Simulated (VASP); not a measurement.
# Si3Ge (P6/mmm) in VASP: notebook

One crystal, Si3Ge, is run at these levels: PBE0(alpha), HSE(alpha, omega); tasks: single point.

Program: VASP 6.6.1. These are calculated values, not measurements. Logs are shortened: lines on timing, memory, paths and dates and some standing lists are left out, and cuts for length are marked.

### Step 1. The structure

It takes space group P6/mmm (No. 191, hexagonal). The conventional cell has a = 2.715 Å, b = 2.715 Å, c = 10.111 Å, α = 90.00°, β = 90.00°, γ = 120.00°. Si (site symmetry 6/mmm) has 8 Si at 2.46 to 2.72 Å as nearest neighbours. Si (site symmetry 6mm) is surrounded by 7 Si at 2.46 to 2.72 Å and 1 Ge at 2.59 Å. Ge (site symmetry 6/mmm) has 2 Si at 2.59 Å and 6 Ge at 2.71 to 2.72 Å as nearest neighbours.

The cell was built by a generator and needn't be a form met in nature.

### Step 2. Single point, PBE0(alpha)

The input, POSCAR:

```
Si3Ge
1.0
    2.7150000000      0.0000000000      0.0000000000
   -1.3575000000      2.3512600000      0.0000000000
    0.0000000000      0.0000000000     10.1106100000
Si Ge
3 1
Direct
    0.0000000000      0.0000000000      0.5000000000
    0.0000000000      0.0000000000      0.7435600000
    0.0000000000      0.0000000000      0.2564400000
    0.0000000000      0.0000000000      0.0000000000
```

The input, INCAR.step1:

```
PREC = Accurate
ENCUT = 520
EDIFF = 1E-5
ISMEAR = -1
SIGMA = 0.05
LREAL = False
LASPH = True
NELM = 60
ALGO = Normal
ISIF = 2
LWAVE = True
LCHARG = False
GGA = PE
```

The input, INCAR.step2:

```
PREC = Accurate
ENCUT = 520
EDIFF = 1E-6
ISMEAR = -1
SIGMA = 0.05
LREAL = False
LASPH = True
NELM = 60
ALGO = Normal
ISIF = 2
LWAVE = False
LCHARG = False
GGA = PE
LHFCALC = True
AEXX = 0.3
PRECFOCK = Fast
HFRCUT = -1
ISTART = 1
```

The input, KPOINTS:

```
Automatic mesh
0
Gamma
  6 6 2
```

Potentials or basis: VASP PAW PBE potentials, release 64 (Si, Ge_d).

Run with:

```
cat potpaw_PBE.64/Si/POTCAR potpaw_PBE.64/Ge_d/POTCAR > POTCAR
cp INCAR.step1 INCAR
mpirun -np 1 vasp_std > vasp.out
cp INCAR.step2 INCAR
mpirun -np 1 vasp_std > vasp.out
```

OUTCAR:

```text
PREC = Accurate
   ENCUT = 520
   EDIFF = 1E-6
   ISMEAR = -1
   LREAL = False
   LASPH = True
   NELM = 60
   ISIF = 2
   GGA = PE
   LHFCALC = True
   AEXX = 0.3
   PRECFOCK = Fast
   ISTART = 1

 ion  position               nearest neighbor table
   1  0.000  0.000  0.500-   2 2.46   3 2.46
   2  0.000  0.000  0.744-   1 2.46   4 2.59
   3  0.000  0.000  0.256-   1 2.46   4 2.59
   4  0.000  0.000  0.000-   2 2.59   3 2.59

  LATTYP: Found a hexagonal cell.
 ALAT       =     2.7150000000
 C/A-ratio  =     3.7239815838

  Lattice vectors:

 A1 = (   2.7150000000,   0.0000000000,   0.0000000000)
 A2 = (  -1.3575000000,   2.3512600000,   0.0000000000)
 A3 = (   0.0000000000,   0.0000000000,  10.1106100000)

Analysis of symmetry for initial positions (statically):
=====================================================================
 Subroutine PRICEL returns:
 Original cell was already a primitive cell.

 Routine SETGRP: Setting up the symmetry group for a
 hexagonal supercell.

 Subroutine GETGRP returns: Found 24 space group operations
 (whereof 24 operations were pure point group operations)
 out of a pool of 24 trial point group operations.

The static configuration has the point symmetry D_6h.

Analysis of symmetry for dynamics (positions and initial velocities):
=====================================================================
 Subroutine PRICEL returns:
 Original cell was already a primitive cell.

 Routine SETGRP: Setting up the symmetry group for a
 hexagonal supercell.

 Subroutine GETGRP returns: Found 24 space group operations
 (whereof 24 operations were pure point group operations)
 out of a pool of 24 trial point group operations.

The dynamic configuration has the point symmetry D_6h.

 Subroutine INISYM returns: Found 24 space group operations
 (whereof 24 operations are pure point group operations),
 and found     1 'primitive' translations

----------------------------------------------------------------------------------------

                                     Primitive cell

  volume of cell :      64.5428

  direct lattice vectors                    reciprocal lattice vectors
     2.715000000  0.000000000  0.000000000     0.368324125  0.212651940  0.000000000
    -1.357500000  2.351260000  0.000000000     0.000000000  0.425303880  0.000000000
     0.000000000  0.000000000 10.110610000     0.000000000  0.000000000  0.098906001

  length of vectors
     2.715000000  2.715000891 10.110610000     0.425304019  0.425303880  0.098906001

  position of ions in fractional coordinates (direct lattice)
     0.000000000  0.000000000  0.500000000
     0.000000000  0.000000000  0.743560000
     0.000000000  0.000000000  0.256440000
     0.000000000  0.000000000  0.000000000

  ion indices of the primitive-cell ions
   primitive index   ion index
                 1           1
                 2           2
                 3           3
                 4           4

----------------------------------------------------------------------------------------

 KPOINTS: Automatic mesh

Automatic generation of k-mesh.
 Grid dimensions read from file:
 generate k-points for:    6    6    2

 Generating k-lattice:

  Cartesian coordinates                     Fractional coordinates (reciprocal lattice)
     0.061387354  0.035441990  0.000000000     0.166666667  0.000000000  0.000000000
     0.000000000  0.070883980  0.000000000     0.000000000  0.166666667  0.000000000
     0.000000000  0.000000000  0.049453000     0.000000000  0.000000000  0.500000000

  Length of vectors
     0.070884003  0.070883980  0.049453000

  Shift w.r.t. Gamma in fractional coordinates (k-lattice)
     0.000000000  0.000000000  0.000000000

 Subroutine IBZKPT returns following result:
 ===========================================

 Found     14 irreducible k-points:

 Following reciprocal coordinates:
            Coordinates               Weight
  0.000000  0.000000  0.000000      1.000000
  0.166667  0.000000  0.000000      6.000000
  0.333333 -0.000000  0.000000      6.000000
  0.500000  0.000000  0.000000      3.000000
  0.166667  0.166667  0.000000      6.000000
  0.333333  0.166667  0.000000     12.000000
  0.333333  0.333333  0.000000      2.000000
  0.000000  0.000000  0.500000      1.000000
  0.166667  0.000000  0.500000      6.000000
  0.333333 -0.000000  0.500000      6.000000
  0.500000  0.000000  0.500000      3.000000
  0.166667  0.166667  0.500000      6.000000
  0.333333  0.166667  0.500000     12.000000
  0.333333  0.333333  0.500000      2.000000
   k-points           NKPTS =     14   k-points in BZ     NKDIM =     72   number of bands    NBANDS=     17
   number of dos      NEDOS =    301   number of ions     NIONS =      4
   total plane-waves  NPLWV =  32000
   dimension x,y,z NGX =    20 NGY =   20 NGZ =   80
   dimension x,y,z NGXF=    40 NGYF=   40 NGZF=  160
   ions per type =               3   1
   NGX,Y,Z   is equivalent  to a cutoff of  12.25, 12.25, 13.15 a.u.
   NGXF,Y,Z  is equivalent  to a cutoff of  24.49, 24.49, 26.31 a.u.
 SYSTEM =  unknown system
   PREC   = accura    normal or accurate (medium, high low for compatibility)
   ISTART =      1    job   : 0-new  1-cont  2-samecut
   ICHARG =      0    charge: 1-file 2-atom 10-const
   ISPIN  =      1    spin polarized calculation?
   LNONCOLLINEAR =      F non collinear calculations
   LSORBIT =      F    spin-orbit coupling
   LASPH  =      T    aspherical Exc in radial PAW
   ENCUT  =  520.0 eV  38.22 Ry    6.18 a.u.   5.05  5.05 18.80*2*pi/ulx,y,z
   NELM   =     60;   NELMIN=  2; NELMDL=  0     # of ELM steps
   EDIFF  = 0.1E-05   stopping-criterion for ELM
   LREAL  =      F    real-space projection
   EDIFFG = 0.1E-04   stopping-criterion for IOM
   NSW    =      0    number of steps for IOM
   IBRION =     -1    ionic relax: 0-MD 1-quasi-New 2-CG
   NFREE  =      0    steps in history (QN), initial steepest desc. (CG)
   ISIF   =      2    stress and relaxation
   ISYM   =      3    0-nonsym 1-usesym 2-fastsym
   POTIM  = 0.5000    time-step for ionic-motion
   TEBEG  =    0.0;   TEEND  =   0.0 temperature during run
   PSTRESS=    0.0 pullay stress
   NELECT =      26.0000    total number of electrons
   NUPDOWN=      -1.0000    fix difference up-down
   EMIN   =  10.00;   EMAX   =-10.00  energy-range for DOS
   EFERMI =   0.00;   METHOD = LEGACY
   ISMEAR =    -1;   SIGMA  =   0.05  broadening in eV -4-tet -1-fermi 0-gaus
   EFERMI_NEDOS =   21; number of points for ismear=-14 and -15
   IALGO  =     38    algorithm
   IMIX   =      1    mixing-type and parameters
     AMIX     =   0.40;   BMIX     =  1.00
     AMIX_MAG =   1.60;   BMIX_MAG =  1.00
  volume/ion in A,a.u.               =      16.14       108.89
  Fermi-wavevector in a.u.,A,eV,Ry     =   1.209066  2.284803 19.889548  1.461841
  Thomas-Fermi vector in A             =   2.344655
   LORBIT       =      0    0 simple, 1 ext, 2 COOP (PROOUT), +10 PAW based schemes
   GGA     = PE    functional components
   LHFCALC =     T    Hartree Fock is set to
   PRECFOCK=fast      Normal, Fast or Accurate (Low or Medium for compatibility)
   ENCUT4O =  -1.0   cutoff for four orbital integrals eV
   NKREDX  =     1    reduce k-point grid by
   NKREDY  =     1    reduce k-point grid by
   NKREDZ  =     1    reduce k-point grid by
   AEXX    =    0.3000 exact exchange contribution
   HFSCREEN=    0.0000 screening length (either q_TF or 0.3 A-1)
   HFSCREENC=   0.0000 screening length for correlation (either q_TF or 0.3 A-1)
   ENCUTFOCK=  -1.0 apply spherical cutoff to Coloumb kernel
   IVDW    =     0    specifies the selected vdW correction
   LEPSILON=     F    determine dielectric tensor
   LRPA    =     F    only Hartree local field effects (RPA)
 non-spin polarized calculation
  energy-cutoff  :      520.00
  volume of cell :       64.54
 maximum number of plane-waves:      1761
  NGX = 12; NGY = 12; NGZ = 48

 number of electron      25.9999986 magnetization

 Free energy of the ion-electron system (eV)
  ---------------------------------------------------
  ext. energy  EPLUGINS =         0.00000000
  ---------------------------------------------------
  free energy    TOTEN  =       -24.95592932 eV

  energy without entropy =      -24.94498129  energy(sigma->0) =      -24.95045530

 E-fermi :   8.8411     XC(G=0):  -8.2219

 val. band max:        8.8070121687   @ k =   0.3333   0.1667   0.5000
 cond. band min:       9.1297083010   @ k =   0.1667   0.1667   0.0000
 fundamental gap:      0.3226961322
 Fermi energy:         8.8411443818

 k-point     1 :       0.0000    0.0000    0.0000
  band No.  band energies     occupation
      1     -21.0814      2.00000
      2     -21.0814      2.00000
      3     -21.0600      2.00000
      4     -20.9006      2.00000
      5     -20.9006      2.00000
      6      -7.7775      2.00000
[... 9 lines left out ...]
     16      19.4263      0.00000
     17      20.6150      0.00000

 k-point     2 :       0.1667    0.0000    0.0000
  band No.  band energies     occupation
      1     -21.0999      2.00000
      2     -21.0344      2.00000
      3     -21.0225      2.00000
      4     -20.9287      2.00000
      5     -20.9067      2.00000
      6      -7.1251      2.00000
[... 9 lines left out ...]
     16      17.0337      0.00000
     17      18.2057      0.00000

 k-point     3 :       0.3333   -0.0000    0.0000
  band No.  band energies     occupation
      1     -21.1410      2.00000
      2     -20.9835      2.00000
      3     -20.9437      2.00000
      4     -20.9384      2.00000
      5     -20.9186      2.00000
      6      -4.6292      2.00000
[... 9 lines left out ...]
     16      11.7447      0.00000
     17      14.8990      0.00000

 k-point     4 :       0.5000    0.0000    0.0000
  band No.  band energies     occupation
      1     -21.1627      2.00000
      2     -21.0104      2.00000
      3     -20.9245      2.00000
      4     -20.9044      2.00000
      5     -20.8895      2.00000
      6      -1.0601      2.00000
[... 9 lines left out ...]
     16      13.4483      0.00000
     17      13.6184      0.00000

 k-point     5 :       0.1667    0.1667    0.0000
  band No.  band energies     occupation
      1     -21.0965      2.00000
      2     -21.0240      2.00000
      3     -20.9643      2.00000
      4     -20.9370      2.00000
      5     -20.9208      2.00000
      6      -5.4071      2.00000
[... 9 lines left out ...]
     16      12.6446      0.00000
     17      12.8925      0.00000

 k-point     6 :       0.3333    0.1667    0.0000
  band No.  band energies     occupation
      1     -21.1061      2.00000
      2     -20.9963      2.00000
      3     -20.9531      2.00000
      4     -20.9390      2.00000
      5     -20.9000      2.00000
      6      -2.1613      2.00000
[... 9 lines left out ...]
     16      10.1983      0.00000
     17      10.5694      0.00000
[... 81 lines left out ...]
 k-point    11 :       0.5000    0.0000    0.5000
  band No.  band energies     occupation
      1     -21.1627      2.00000
      2     -21.0103      2.00000
      3     -20.9245      2.00000
      4     -20.9047      2.00000
      5     -20.8895      2.00000
      6      -0.7833      2.00000
[... 9 lines left out ...]
     16      12.7857      0.00000
     17      13.5285      0.00000

 k-point    12 :       0.1667    0.1667    0.5000
  band No.  band energies     occupation
      1     -21.0965      2.00000
      2     -21.0239      2.00000
      3     -20.9645      2.00000
      4     -20.9366      2.00000
      5     -20.9208      2.00000
      6      -5.1805      2.00000
[... 9 lines left out ...]
     16      13.4858      0.00000
     17      14.1417      0.00000

 k-point    13 :       0.3333    0.1667    0.5000
  band No.  band energies     occupation
      1     -21.1061      2.00000
      2     -20.9962      2.00000
      3     -20.9531      2.00000
      4     -20.9391      2.00000
      5     -20.9000      2.00000
      6      -1.8694      2.00000
[... 9 lines left out ...]
     16       9.7162      0.00000
     17       9.8435      0.00000

 k-point    14 :       0.3333    0.3333    0.5000
  band No.  band energies     occupation
      1     -21.0044      2.00000
      2     -21.0044      2.00000
      3     -20.9757      2.00000
      4     -20.9757      2.00000
      5     -20.9212      2.00000
      6       0.9648      2.00000
[... 9 lines left out ...]
     16       6.3579      2.00000
     17       6.3579      2.00000

------------------------ aborting loop because EDIFF is reached ----------------------------------------

  FORCE on cell =-STRESS in cart. coord.  units (eV):
  Direction    XX          YY          ZZ          XY          YZ          ZX
  --------------------------------------------------------------------------------------
  -------------------------------------------------------------------------------------
  Total       -3.4214272     -3.4214302      0.5349133      0.0000000      0.0000000      0.0000000
  in kB      -84.9317437    -84.9318181     13.2784121      0.0000000      0.0000000      0.0000000
  external PRESSURE =     -52.1950499 kB  Pullay stress =       0.0000000 kB

 VOLUME and BASIS-vectors are now :
 -----------------------------------------------------------------------------
  energy-cutoff  :      520.00
  volume of cell :       64.54
      direct lattice vectors                 reciprocal lattice vectors
     2.715000000  0.000000000  0.000000000     0.368324125  0.212651940  0.000000000
    -1.357500000  2.351260000  0.000000000     0.000000000  0.425303880  0.000000000
     0.000000000  0.000000000 10.110610000     0.000000000  0.000000000  0.098906001

 POSITION                                       TOTAL-FORCE (eV/Angst)
 -----------------------------------------------------------------------------------
      0.00000      0.00000      5.05530         0.000000      0.000000     -0.000000
      0.00000      0.00000      7.51785         0.000000      0.000000     -0.392431
      0.00000      0.00000      2.59276        -0.000000      0.000000      0.392431
      0.00000      0.00000      0.00000         0.000000      0.000000     -0.000000
 -----------------------------------------------------------------------------------
    total drift:                               -0.000000      0.000000      0.000000

  FREE ENERGIE OF THE ION-ELECTRON SYSTEM (eV)
  ---------------------------------------------------
  free  energy   TOTEN  =       -24.9559293151 eV

  energy  without entropy=      -24.9449812878  energy(sigma->0) =      -24.95045530
```

Run time: 25 min. Hardware: 1 thread of Intel Xeon Platinum 8259CL at 2.50GHz (Skylake/Cascade Lake), shared host; peak memory 0.19 GiB.

Results:

```yaml
Free_energy: -24.9559 eV
Pressure: -5.2 GPa
Largest_force: 0.392 eV/Å
```

Forces on the atoms (eV/Å):
```
Si   0.000  0.000  0.000
Si   0.000  0.000 -0.392
Si   0.000  0.000  0.392
Ge   0.000  0.000  0.000
```

Caveat: the k mesh is coarse (spacing up to 0.45 Å⁻¹), so the values aren't converged, least of all with exact exchange; the bands computed are all filled at some k points, so no gap is given; the PAW data sets were made with another functional, which shifts forces and pressure a little.

(Part 1 of 2 ends here.)

A closer look at the VASP input:

The output of one of the VASP runs behind these results (Si3Ge, PBE0(alpha), 6×6×2 mesh) holds a warning:

```
Your highest band is occupied at some k-points! Unless you are
performing a calculation for an insulator or semiconductor, without
unoccupied bands, you have included TOO FEW BANDS!! Please increase
the parameter NBANDS in file INCAR to ensure that the highest band
is unoccupied at all k-points. It is always recommended to include
a few unoccupied bands to accelerate the convergence of
molecular-dynamics runs (even for insulators or semiconductors),
since the presence of unoccupied bands improves wavefunction
prediction and helps to suppress 'band-crossings'.
```

With 17 bands the highest one wasn't always empty. A run without an empty band can't tell whether further states should be occupied, and if they should, its results are off.

So the calculation was run again with this line in the INCAR, and nothing else changed:

```
NBANDS = 24
```

The warning no longer appears.

|  | first run | second run |
| --- | --- | --- |
| energy per atom, σ → 0 (eV) | -6.2376 | -6.2515 |
| pressure (GPa) | -5.22 | -2.65 |
| largest force on an atom (eV/Å) | 0.392 | 0.019 |

With the change the pressure rises by 2.57 GPa and the largest force falls by 0.373 eV/Å. As far as this setting goes, the second run's values are the better ones. The other settings and the input cell are as before, and weren't tested.

Both runs used VASP 6.6.1, the later one in a build with local bug fixes that don't change this comparison. The second took 23 min on one core of an Intel Xeon Platinum 8259CL, on a shared host.
